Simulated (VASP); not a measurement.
Wanted: the native input for a VASP 6.6.1 run.

```
Task                   : single point
Functional             : PBE
Potentials or basis    : VASP PAW PBE potentials, release 64 (Si, Ni)
Cutoff                 : 600 eV
k mesh                 : 4 × 4 × 4
Occupations            : fermi-dirac, width 1 eV
Spin                   : no spin polarisation
Dipole correction      : no
Further INCAR settings : ALGO = Normal; EDIFF = 1e-06; NBANDS = 70
```

The structure of SiNi lies in POSCAR:

```
SiNi
1.0
    0.0000000000      3.5273132558      6.0207444918
    5.2208383352      0.0000000000      6.0207444918
    5.2208383352      3.5273132558      0.0000000000
Si Ni
8 8
Direct
    0.2505161359      0.3268445461      0.4994838641
    0.7505161359      0.8268445461      0.9994838641
    0.2494838641      0.1731554539      0.0005161359
    0.7494838641      0.6731554539      0.5005161359
    0.1731554539      0.7494838641      0.5768445461
    0.6731554539      0.2494838641      0.0768445461
    0.3268445461      0.7505161359      0.9231554539
    0.8268445461      0.2505161359      0.4231554539
    0.2149586059      0.4771184259      0.0350413941
    0.7149586059      0.9771184259      0.5350413941
    0.2850413941      0.0228815741      0.4649586059
    0.7850413941      0.5228815741      0.9649586059
    0.0228815741      0.7850413941      0.2271184259
    0.5228815741      0.2850413941      0.7271184259
    0.4771184259      0.7149586059      0.2728815741
    0.9771184259      0.2149586059      0.7728815741
```

The input as run:

INCAR

```
SYSTEM = SiNi
PREC = Accurate ; ENCUT = 600
EDIFF = 1E-6 ; ISMEAR = -1
SIGMA = 1.0 ; LREAL = .False.
LASPH = .True. ; NELM = 120
ALGO = Normal ; ISIF = 2
LWAVE = .False. ; LCHARG = .True.
GGA = PE ; LELF = .True.
LVHAR = .True. ; NBANDS = 70
GGA_COMPAT = .False.
```

KPOINTS

```
regular mesh
0
Gamma
  4 4 4
  0 0 0
```

Potentials or basis: VASP PAW PBE potentials, release 64 (Si, Ni).

Command:

```sh
$ cat potpaw_PBE.64/Si/POTCAR potpaw_PBE.64/Ni/POTCAR > POTCAR
$ mpirun -np 1 vasp_std > vasp.out
```

Results of the run:

```yaml
Pressure: -0.3 GPa
Largest_force: 0.013 eV/Å
Band_gap_on_the_k_mesh: zero (bands 56 and 57 overlap by 0.43 eV)
```

Caveat: the highest band isn't always empty, so the run may have too few bands; so wide a smearing shifts energies and pressures.

It took 27 min on 1 thread of Oxide Virtual Turin-like Processor, with other jobs on the host, peak memory 0.52 GiB.

Refining the calculation:

There is a warning in the output of the VASP run above:

```
Your highest band is occupied at some k-points! Unless you are
performing a calculation for an insulator or semiconductor, without
unoccupied bands, you have included TOO FEW BANDS!! Please increase
the parameter NBANDS in file INCAR to ensure that the highest band
is unoccupied at all k-points. It is always recommended to include
a few unoccupied bands to accelerate the convergence of
molecular-dynamics runs (even for insulators or semiconductors),
since the presence of unoccupied bands improves wavefunction
prediction and helps to suppress 'band-crossings'.
```

With 70 bands the highest one wasn't always empty. A run without an empty band can't tell whether further states should be occupied, and if they should, its results are off.

The run was repeated with this line in the INCAR, all else as before:

```
NBANDS = 98
```

The warning no longer appears.

|  | first run | second run |
| --- | --- | --- |
| energy per atom, σ → 0 (eV) | -5.7830 | -5.7645 |
| pressure (GPa) | -0.29 | 0.10 |
| largest force on an atom (eV/Å) | 0.013 | 0.011 |

With the change the energy per atom rises by 0.0185 eV and the pressure rises by 0.39 GPa. As far as this setting goes, the second run's values are the better ones. The other settings and the input cell are as before, and weren't tested.

Both runs used VASP 6.6.1, the later one in a build with local bug fixes that don't change this comparison. The second took 13 min on one core of an Intel Xeon Platinum 8375C, on a shared host.
